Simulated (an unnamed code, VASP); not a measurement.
# Cross-check of ZrS2 between VASP and the unnamed code, part 2 of 3

Aim: how closely do two programs agree when they are given the same cell, functional and k mesh?

VASP 6.6.1 and the unnamed code.

So far: Starting point; the unnamed code: zone-centre phonons, PBEsol.

**3. VASP: zone-centre phonons, PBEsol**

Level of this step: PBEsol; plane waves and PAW (Zr_sv, S) (VASP).

The same cell, functional and mesh now go to VASP, with its own data sets and cutoff.

Lines of VASP's logs that name or quote its potential files are left out.

Contents of INCAR:

```
SYSTEM = ZrS2
PREC = Accurate
ENCUT = 450
EDIFF = 1E-08
NELM = 100
ISMEAR = 0
SIGMA = 0.03
LREAL = .FALSE.
ALGO = Normal
GGA = PS
NBANDS = 18
LORBIT = 11
LWAVE = .FALSE.
LCHARG = .FALSE.
KPAR = 2
IBRION = 8
LEPSILON = .TRUE.
ISIF = 2
```

Contents of POSCAR:

```
ZrS2
1.0
    3.6272803192      0.0000000000      0.0000000000
   -1.8136401596      3.1413169030      0.0000000000
    0.0000000000      0.0000000000      5.8810076277
Zr S
1 2
Direct
    0.0000000000      0.0000000000      0.0000000000
    0.3333333333      0.6666666667      0.2473081077
    0.6666666667      0.3333333333      0.7526918923
```

Contents of KPOINTS:

```
Automatic mesh
0
Gamma
10 10 6
0 0 0
```

The projector-augmented-wave data sets are Zr_sv and S (PBE family, release 64).

Started as:

```
$ mpirun -np 2 vasp_std
```

Log:

```text
[banner, memory and clock lines left out]
running    2 mpi-ranks, on    1 nodes
 distrk:  each k-point on    1 cores,    2 groups
 distr:  one band on    1 cores,    1 groups

 POSCAR found type information on POSCAR ZrS
 POSCAR found :  2 types and       3 ions
|                                                                             |
|               ----> ADVICE to this user running VASP <----                  |
|                                                                             |
|     You enforced a specific xc type in the INCAR file but a different       |
|     [... a line on the potential file left out ...]
|     I HOPE YOU KNOW WHAT YOU ARE DOING!                                     |
|                                                                             |

 LDA part: xc-table for (Slater+PW92), standard interpolation
 POSCAR, INCAR and KPOINTS ok, starting setup
 FFT: planning ... GRIDC
 FFT: planning ... GRID_SOFT
 FFT: planning ... GRID
 WAVECAR not read
 entering main loop
       N       E                     dE             d eps       ncg     rms          rms(c)
DAV:   1     0.153968332161E+03    0.15397E+03   -0.11104E+04  2592   0.110E+03
DAV:   2    -0.154991328255E+02   -0.16947E+03   -0.16617E+03  3340   0.274E+02
DAV:   3    -0.243015395271E+02   -0.88024E+01   -0.87684E+01  4268   0.579E+01
DAV:   4    -0.244932261237E+02   -0.19169E+00   -0.19151E+00  3706   0.761E+00
DAV:   5    -0.244978748518E+02   -0.46487E-02   -0.46479E-02  3934   0.101E+00    0.170E+01
DAV:   6    -0.226389260991E+02    0.18589E+01   -0.59089E+00  2964   0.140E+01    0.800E+00
DAV:   7    -0.225589868304E+02    0.79939E-01   -0.58120E-01  3904   0.423E+00    0.357E+00
DAV:   8    -0.225575426986E+02    0.14441E-02   -0.74506E-02  3312   0.169E+00    0.712E-01
DAV:   9    -0.225568482820E+02    0.69442E-03   -0.89589E-03  3252   0.638E-01    0.439E-01
DAV:  10    -0.225570318740E+02   -0.18359E-03   -0.21666E-03  3368   0.338E-01    0.263E-01
DAV:  11    -0.225569500928E+02    0.81781E-04   -0.24393E-04  3138   0.112E-01    0.509E-02
DAV:  12    -0.225569664931E+02   -0.16400E-04   -0.71609E-05  3112   0.496E-02    0.315E-02
DAV:  13    -0.225569632929E+02    0.32001E-05   -0.85861E-06  3330   0.159E-02    0.986E-03
DAV:  14    -0.225569632973E+02   -0.43806E-08   -0.84149E-07  3566   0.469E-03    0.178E-03
DAV:  15    -0.225569633455E+02   -0.48173E-07   -0.20270E-07  3132   0.263E-03    0.165E-03
DAV:  16    -0.225569633654E+02   -0.19922E-07   -0.14672E-08  2340   0.948E-04    0.320E-04
DAV:  17    -0.225569633592E+02    0.62382E-08   -0.30192E-09  1706   0.311E-04
   1 F= -.22556963E+02 E0= -.22556963E+02  d E =-.861593E-33
 Linear response reoptimize wavefunctions to high precision
DAV:   1    -0.225569633629E+02   -0.36894E-08   -0.11092E-09  1982   0.195E-04
DAV:   2    -0.225569633629E+02   -0.10459E-10   -0.16470E-10  1638   0.769E-05
 Linear response G [H, r] |phi>, progress :
  Direction:   1
       N       E                     dE             d eps       ncg     rms
RMM:   1    -0.952692907421E+02   -0.95269E+02    0.67347E+02  5573   0.163E+02
RMM:   2    -0.906013998357E+02    0.46679E+01   -0.34758E+01  4949   0.312E+01
RMM:   3    -0.923933072221E+02   -0.17919E+01   -0.11015E+01  6220   0.111E+01
RMM:   4    -0.927633181199E+02   -0.37001E+00   -0.34288E+00  6493   0.540E+00
RMM:   5    -0.928406524525E+02   -0.77334E-01   -0.65962E-01  6509   0.228E+00
RMM:   6    -0.928575325573E+02   -0.16880E-01   -0.14203E-01  6628   0.991E-01
RMM:   7    -0.928605503672E+02   -0.30178E-02   -0.22055E-02  6628   0.401E-01
RMM:   8    -0.928610968673E+02   -0.54650E-03   -0.17751E-02  6765   0.179E-01
RMM:   9    -0.928612667826E+02   -0.16992E-03   -0.78275E-03  6780   0.828E-02
RMM:  10    -0.928612890369E+02   -0.22254E-04   -0.77293E-03  6843   0.403E-02
RMM:  11    -0.928613019968E+02   -0.12960E-04   -0.12527E-03  6808   0.206E-02
RMM:  12    -0.928612981480E+02    0.38488E-05   -0.10132E-03  6678   0.107E-02
RMM:  13    -0.928613022101E+02   -0.40622E-05   -0.10196E-03  6619   0.620E-03
RMM:  14    -0.928612995736E+02    0.26365E-05   -0.35126E-04  6457   0.383E-03
RMM:  15    -0.928613013378E+02   -0.17642E-05   -0.40857E-04  6325   0.273E-03
RMM:  16    -0.928612995645E+02    0.17734E-05   -0.12841E-04  6122   0.215E-03
RMM:  17    -0.928613001970E+02   -0.63252E-06   -0.72188E-05  5938   0.189E-03
RMM:  18    -0.928612996232E+02    0.57382E-06   -0.10857E-04  5625   0.174E-03
RMM:  19    -0.928612997377E+02   -0.11455E-06   -0.52247E-05  5405   0.167E-03
RMM:  20    -0.928612996362E+02    0.10159E-06    0.26306E-05  5181   0.163E-03
RMM:  21    -0.928612996872E+02   -0.51060E-07   -0.64827E-05  5066   0.162E-03
 Linear response G [H, r] |phi>, progress :
  Direction:   2
       N       E                     dE             d eps       ncg     rms
[...]
RMM:   7    -0.986206868621E+00   -0.44305E-02   -0.11622E-03  4998   0.144E-01    0.429E-02
RMM:   8    -0.987145721975E+00   -0.93885E-03   -0.73606E-04  5791   0.579E-02    0.179E-02
RMM:   9    -0.987496959037E+00   -0.35124E-03   -0.17920E-03  5661   0.385E-02    0.586E-03
RMM:  10    -0.987392673298E+00    0.10429E-03   -0.47078E-04  5966   0.203E-02    0.608E-03
RMM:  11    -0.987411326837E+00   -0.18654E-04   -0.34140E-04  5853   0.118E-02    0.212E-03
[...]
RMM:  17    -0.675906157384E+00   -0.11001E-05   -0.18128E-06 14551   0.175E-03    0.756E-04
RMM:  18    -0.675906555450E+00   -0.39807E-06   -0.14197E-06 15334   0.153E-03    0.737E-04
 first order change of Fermi-energy   0.85070E-04
 force on displaced ion       1 direction 1 :  -3.665   0.000   0.000
 Born effective charge ion    1 direction 1 :   7.096   0.000   0.000
 Linear response progress:
  Degree of freedom:   2/  4
       N       E                     dE             d eps       ncg     rms          rms(c)
RMM:   1    -0.810169338246E+00   -0.81017E+00    0.30742E+00  2918   0.148E+01
RMM:   2    -0.759585904165E+00    0.50583E-01   -0.17308E-01  4130   0.253E+00    0.243E-01
RMM:   3    -0.761937288708E+00   -0.23514E-02   -0.41806E-02  5078   0.781E-01    0.113E-01
[... 13 lines left out ...]
RMM:  17    -0.765594485094E+00    0.67162E-07    0.58977E-06  6744   0.650E-04    0.705E-05
RMM:  18    -0.765594401284E+00    0.83810E-07    0.43980E-06  6650   0.564E-04    0.779E-05
RMM:  19    -0.765594333664E+00    0.67621E-07    0.34012E-06  6666   0.492E-04    0.875E-05
RMM:  20    -0.765594421723E+00   -0.88059E-07    0.25397E-06  6330   0.433E-04    0.108E-04
RMM:  21    -0.765594279870E+00    0.14185E-06    0.17533E-06  6246   0.385E-04    0.107E-04
RMM:  22    -0.765594134929E+00    0.14494E-06    0.13815E-06  6233   0.344E-04    0.105E-04
 first order change of Fermi-energy   0.29349E-02
 force on displaced ion       1 direction 3 :  -0.000  -0.000 -14.541
 Born effective charge ion    1 direction 3 :  -0.000   0.000   1.958
 Linear response progress:
  Degree of freedom:   3/  4
       N       E                     dE             d eps       ncg     rms          rms(c)
RMM:   1    -0.116536294880E+00   -0.11654E+00   -0.12560E-01 28323   0.176E+00
RMM:   2    -0.103577279502E+00    0.12959E-01   -0.10746E-02 21729   0.529E-01    0.132E-01
RMM:   3    -0.104093068405E+00   -0.51579E-03   -0.11797E-03 23055   0.175E-01    0.654E-02
RMM:   4    -0.104649682023E+00   -0.55661E-03   -0.45827E-04 23128   0.931E-02    0.188E-02
RMM:   5    -0.104676419833E+00   -0.26738E-04   -0.12614E-04 26498   0.375E-02    0.128E-02
RMM:   6    -0.104684966095E+00   -0.85463E-05   -0.19067E-05 26513   0.154E-02    0.390E-03
RMM:   7    -0.104695369542E+00   -0.10403E-04   -0.19973E-05 27081   0.676E-03    0.203E-03
RMM:   8    -0.104704085737E+00   -0.87162E-05   -0.74319E-06 27891   0.353E-03    0.511E-04
RMM:   9    -0.104700720669E+00    0.33651E-05   -0.33835E-06 28454   0.162E-03    0.272E-04
RMM:  10    -0.104702079819E+00   -0.13591E-05   -0.85344E-06 28522   0.858E-04    0.118E-04
RMM:  11    -0.104702371805E+00   -0.29199E-06   -0.38319E-07 29456   0.441E-04    0.671E-05
RMM:  12    -0.104702476778E+00   -0.10497E-06   -0.18895E-06 28408   0.236E-04    0.154E-05
RMM:  13    -0.104702460124E+00    0.16654E-07   -0.44165E-07 29376   0.138E-04    0.112E-05
RMM:  14    -0.104702526672E+00   -0.66548E-07   -0.57611E-07 28395   0.920E-05    0.396E-06
RMM:  15    -0.104702531232E+00   -0.45602E-08   -0.13902E-07 29231   0.663E-05    0.228E-06
RMM:  16    -0.104702534857E+00   -0.36254E-08   -0.15317E-07 28521   0.530E-05    0.189E-06
RMM:  17    -0.104702539807E+00   -0.49495E-08   -0.55048E-08 27977   0.461E-05    0.799E-07
 first order change of Fermi-energy  -0.13097E-06
 force on displaced ion       2 direction 1 :  -4.563   0.001   0.001
 Born effective charge ion    2 direction 1 :  -3.571   0.000  -0.000
 Linear response progress:
  Degree of freedom:   4/  4
       N       E                     dE             d eps       ncg     rms          rms(c)
RMM:   1    -0.137414804377E+00   -0.13741E+00   -0.11716E-01  6561   0.174E+00
RMM:   2    -0.123641709366E+00    0.13773E-01   -0.10575E-02  4983   0.512E-01    0.233E-01
RMM:   3    -0.123914051138E+00   -0.27234E-03   -0.11252E-03  5105   0.173E-01    0.137E-01
RMM:   4    -0.124154268848E+00   -0.24022E-03   -0.26845E-04  5532   0.676E-02    0.606E-02
RMM:   5    -0.124298118930E+00   -0.14385E-03   -0.66989E-05  5792   0.357E-02    0.128E-02
RMM:   6    -0.124272977964E+00    0.25141E-04   -0.18890E-05  6030   0.157E-02    0.608E-03
RMM:   7    -0.124264778269E+00    0.81997E-05   -0.91125E-06  6131   0.774E-03    0.249E-03
RMM:   8    -0.124267504418E+00   -0.27261E-05   -0.18888E-05  6315   0.366E-03    0.932E-04
RMM:   9    -0.124269365743E+00   -0.18613E-05   -0.74957E-06  6344   0.175E-03    0.349E-04
RMM:  10    -0.124270700893E+00   -0.13352E-05    0.41353E-06  6323   0.991E-04    0.181E-04
RMM:  11    -0.124270118232E+00    0.58266E-06   -0.90587E-07  6479   0.511E-04    0.686E-05
RMM:  12    -0.124270234550E+00   -0.11632E-06   -0.19020E-06  6449   0.274E-04    0.334E-05
RMM:  13    -0.124270247558E+00   -0.13008E-07   -0.44571E-07  6671   0.153E-04    0.171E-05
RMM:  14    -0.124270267858E+00   -0.20300E-07   -0.51236E-07  6286   0.916E-05    0.715E-06
RMM:  15    -0.124270283849E+00   -0.15991E-07   -0.11184E-07  6602   0.682E-05    0.429E-06
RMM:  16    -0.124270288954E+00   -0.51055E-08   -0.96828E-08  6345   0.548E-05    0.135E-06
 first order change of Fermi-energy  -0.40222E+00
 force on displaced ion       2 direction 3 :  -0.000  -0.000  -9.406
 Born effective charge ion    2 direction 3 :   0.000   0.000  -0.980
 Born effective charges drift removed
 Linear response finished
```

Hardware: 2 MPI ranks of AMD EPYC 9R45 (Zen 5), shared host.

OUTCAR, selected parts (step 3):

```text
ion  position               nearest neighbor table
   1  0.000  0.000  0.000-   2 2.55   3 2.55   2 2.55   3 2.55   3 2.55   2 2.55
   2  0.333  0.667  0.247-   1 2.55   1 2.55   1 2.55
   3  0.667  0.333  0.753-   1 2.55   1 2.55   1 2.55

  LATTYP: Found a hexagonal cell.
 ALAT       =     3.6272803192
 C/A-ratio  =     1.6213270302

 Subroutine GETGRP returns: Found 12 space group operations
 (whereof 12 operations were pure point group operations)

The static configuration has the point symmetry D_3d.

 Found     72 irreducible k-points:

   k-points           NKPTS =     72   k-points in BZ     NKDIM =     72   number of bands    NBANDS=     18

   dimension x,y,z NGX =    28 NGY =   28 NGZ =   42
   dimension x,y,z NGXF=    56 NGYF=   56 NGZF=   84

   ENCUT  =  450.0 eV  33.07 Ry    5.75 a.u.   6.27  6.27 10.17*2*pi/ulx,y,z

   NELECT =      24.0000    total number of electrons

 k-points in reciprocal lattice and weights: Automatic mesh
   0.00000000  0.00000000  0.00000000       0.002
   0.10000000  0.00000000  0.00000000       0.010
   0.20000000  0.00000000  0.00000000       0.010
   0.30000000  0.00000000  0.00000000       0.010
   0.40000000 -0.00000000  0.00000000       0.010
   0.50000000 -0.00000000  0.00000000       0.005
   0.10000000  0.10000000  0.00000000       0.010
   0.20000000  0.10000000  0.00000000       0.020
   0.30000000  0.10000000  0.00000000       0.020
[...]
0.40000000  0.20000000  0.50000000       0.010
   0.30000000  0.30000000  0.50000000       0.010

 average (electrostatic) potential at core
       1 -78.7990       2 -85.7796       3 -85.7796

  Total        0.0004168      0.0004168     -0.0042365      0.0000000      0.0000000      0.0000000
  in kB        0.0099661      0.0099661     -0.1012910      0.0000000      0.0000000      0.0000000
  external PRESSURE =      -0.0271196 kB  Pullay stress =       0.0000000 kB

  energy-cutoff  :      450.00
  volume of cell :       67.01
      direct lattice vectors                 reciprocal lattice vectors
     3.627280319  0.000000000  0.000000000     0.275688646  0.159168914  0.000000000
    -1.813640160  3.141316903  0.000000000     0.000000000  0.318337828  0.000000000
     0.000000000  0.000000000  5.881007628     0.000000000  0.000000000  0.170038888

 POSITION                                       TOTAL-FORCE (eV/Angst)
 -----------------------------------------------------------------------------------
      0.00000      0.00000      0.00000        -0.000000      0.000000      0.000000
     -0.00000      2.09421      1.45442         0.000000      0.000000     -0.000123
      1.81364      1.04711      4.42659        -0.000000     -0.000000      0.000123
 -----------------------------------------------------------------------------------
    total drift:                                0.000000     -0.000000     -0.000000

 MACROSCOPIC STATIC DIELECTRIC TENSOR (including local field effects in DFT)
 ------------------------------------------------------
          12.384012    -0.000000     0.000000
           0.000000    12.384012    -0.000000
           0.000000     0.000000     5.960929
 ------------------------------------------------------

 PIEZOELECTRIC TENSOR (including local field effects)  for field in x, y, z        (C/m^2)
          XX          YY          ZZ          XY          YZ          ZX
  --------------------------------------------------------------------------------
  x     0.00000     0.00000     0.00000     0.00000     0.00000     0.00000
  y     0.00000     0.00000     0.00000     0.00000     0.00000     0.00000
  z     0.00000     0.00000     0.00000     0.00000     0.00000     0.00000

 BORN EFFECTIVE CHARGES (including local field effects) (in |e|, cummulative output)
 ---------------------------------------------------------------------------------
 ion    1
    1     7.11245     0.00000     0.00000
    2     0.00000     7.11245     0.00000
    3    -0.00000     0.00000     1.95667
 ion    2
    1    -3.55623     0.00000     0.00000
    2     0.00000    -3.55623     0.00000
    3     0.00000     0.00000    -0.97834
 ion    3
    1    -3.55623     0.00000     0.00000
    2     0.00000    -3.55623     0.00000
    3    -0.00000     0.00000    -0.97834

 Eigenvectors and eigenvalues of the dynamical matrix
 ----------------------------------------------------

   1 f  =    9.712536 THz    61.025667 2PiTHz  323.975345 cm-1    40.167805 meV
             X         Y         Z           dx          dy          dz
      0.000000  0.000000  0.000000    -0.000000   -0.000000   -0.642623
     -0.000000  2.094211  1.454421    -0.000000   -0.000000    0.541773
      1.813640  1.047106  4.426587     0.000000    0.000000    0.541773

   2 f  =    9.381212 THz    58.943894 2PiTHz  312.923551 cm-1    38.797558 meV
             X         Y         Z           dx          dy          dz
      0.000000  0.000000  0.000000    -0.000000   -0.000000    0.000000
     -0.000000  2.094211  1.454421    -0.000000    0.000000    0.707107
      1.813640  1.047106  4.426587     0.000000    0.000000   -0.707107

   3 f  =    7.503176 THz    47.143845 2PiTHz  250.279008 cm-1    31.030628 meV
             X         Y         Z           dx          dy          dz
      0.000000  0.000000  0.000000     0.000000    0.000000    0.000000
     -0.000000  2.094211  1.454421    -0.707107   -0.000001   -0.000000
      1.813640  1.047106  4.426587     0.707107    0.000001    0.000000

   4 f  =    7.503176 THz    47.143845 2PiTHz  250.279008 cm-1    31.030628 meV
             X         Y         Z           dx          dy          dz
      0.000000  0.000000  0.000000    -0.000000   -0.000000    0.000000
     -0.000000  2.094211  1.454421    -0.000001    0.707107    0.000000
      1.813640  1.047106  4.426587     0.000001   -0.707107    0.000000

   5 f  =    4.804188 THz    30.185602 2PiTHz  160.250456 cm-1    19.868515 meV
             X         Y         Z           dx          dy          dz
      0.000000  0.000000  0.000000    -0.652282   -0.000002    0.000000
     -0.000000  2.094211  1.454421     0.535970    0.000002    0.000000
      1.813640  1.047106  4.426587     0.535970    0.000002    0.000000

   6 f  =    4.804188 THz    30.185602 2PiTHz  160.250456 cm-1    19.868515 meV
             X         Y         Z           dx          dy          dz
      0.000000  0.000000  0.000000    -0.000002    0.652282    0.000000
     -0.000000  2.094211  1.454421     0.000002   -0.535970    0.000000
      1.813640  1.047106  4.426587     0.000002   -0.535970    0.000000

   7 f/i=    0.001557 THz     0.009785 2PiTHz    0.051949 cm-1     0.006441 meV
             X         Y         Z           dx          dy          dz
      0.000000  0.000000  0.000000    -0.000000    0.000000   -0.766182
     -0.000000  2.094211  1.454421    -0.000000    0.000000   -0.454403
      1.813640  1.047106  4.426587    -0.000000    0.000000   -0.454403

   8 f/i=    0.061661 THz     0.387427 2PiTHz    2.056784 cm-1     0.255009 meV
             X         Y         Z           dx          dy          dz
      0.000000  0.000000  0.000000    -0.026762   -0.757504   -0.000000
     -0.000000  2.094211  1.454421    -0.016285   -0.460945   -0.000000
      1.813640  1.047106  4.426587    -0.016285   -0.460945   -0.000000

   9 f/i=    0.061661 THz     0.387427 2PiTHz    2.056784 cm-1     0.255009 meV
             X         Y         Z           dx          dy          dz
      0.000000  0.000000  0.000000     0.757504   -0.026762   -0.000000
     -0.000000  2.094211  1.454421     0.460945   -0.016285   -0.000000
      1.813640  1.047106  4.426587     0.460945   -0.016285   -0.000000

 MACROSCOPIC STATIC DIELECTRIC TENSOR IONIC CONTRIBUTION
 ------------------------------------------------------
          37.905159     0.000000     0.000000
           0.000000    37.905159     0.000000
           0.000000     0.000000     0.711158
 ------------------------------------------------------

 ELASTIC MODULI CONTR FROM IONIC RELAXATION (kBar)
 Direction    XX          YY          ZZ          XY          YZ          ZX
 --------------------------------------------------------------------------------
 XX        -502.6413   -320.2620   -656.2108      0.0000    265.9378     -0.0000
 YY        -320.2620   -502.6413   -656.2108     -0.0000   -265.9378      0.0000
 ZZ        -656.2108   -656.2108  -1046.5692     -0.0000      0.0000      0.0000
 XY           0.0000     -0.0000     -0.0000    -91.1896     -0.0000    237.9901
 YZ         265.9378   -265.9378      0.0000     -0.0000   -775.5587      0.0000
 ZX          -0.0000      0.0000      0.0000    237.9901      0.0000   -621.1152
 --------------------------------------------------------------------------------

 PIEZOELECTRIC TENSOR IONIC CONTR  for field in x, y, z        (C/m^2)
          XX          YY          ZZ          XY          YZ          ZX
  --------------------------------------------------------------------------------
  x     0.00000     0.00000     0.00000    -0.00000    -0.00000     0.00000
  y    -0.00000     0.00000     0.00000     0.00000     0.00000    -0.00000
  z    -0.00000    -0.00000    -0.00000     0.00000    -0.00000    -0.00000
```

The dielectric response converges more slowly with the mesh than energies do, so tensor and charges may still move on a finer one.

**Rerun: LASPH was left off and too coarse a k mesh for the dielectric tensor**

The input of VASP's phonon run in step 3 doesn't set LASPH, which is off by default. Inside the PAW spheres, exchange and correlation then miss part of what the density's non-spherical shape contributes. That usually matters most for d and f shells, such as those of Zr, and VASP doesn't warn of it.

The dielectric tensor of the same run comes from a 10×10×6 mesh. It converges far more slowly with the k mesh than the energy does, because the transitions with the least energy weigh most and often lie in a small part of the zone. VASP doesn't warn of that, so only denser meshes can show it.

The rerun turns LASPH on and has a denser mesh (without the modes, to save time). Changes to INCAR:

```diff
-KPAR = 2
+KPAR = 16
-IBRION = 8
+LASPH = .TRUE.
```

KPOINTS:

```
Automatic mesh
0
Gamma
20 20 12
0 0 0
```

KPAR shares the k points among the ranks. Before and after:

| run | LASPH | k mesh | ε∞ xx | ε∞ zz | Born charge xx of the first Zr (e) | Born charge xx of the first S (e) |
| --- | --- | --- | --- | --- | --- | --- |
| first run | off | 10×10×6 | 12.384 | 5.961 | 7.112 | -3.556 |
| the same again | off | 10×10×6 | 12.384 | 5.961 | 7.111 | -3.556 |
| test | on | 15×15×9 | 12.018 | 5.946 | 7.025 | -3.513 |
| rerun | on | 20×20×12 | 11.988 | 5.945 | 7.021 | -3.510 |

The last step of the series changes these results by at most 0.030 in ε∞ and 0.005 e, which is about how well the rerun is converged in these settings. The first run was on 2 MPI ranks of AMD EPYC 9R45 (Zen 5), shared host. The new runs used another build of VASP 6.6.1, on 16 MPI ranks of AMD EPYC (Zen 4) in a virtual machine, shared host.

ε∞ xx goes from 12.384 to 11.988 (-3.2 %). The new values replace the first ones. The other numbers above are still those of the first settings.

(Part 2 of 3 ends here.)

[Lines on the potential files, build, host, timing and source positions are cut from VASP's logs without a mark.]

[Logs are printed without paths, hosts, clocks, repeated set-up lines and the standing remarks that a program may print on its own settings, such as how far it seeks lower states.]

[Hosts, paths, dates, database ids (printed as entryN), source tags and the programs' standing remarks are cut or masked in the printed files.]
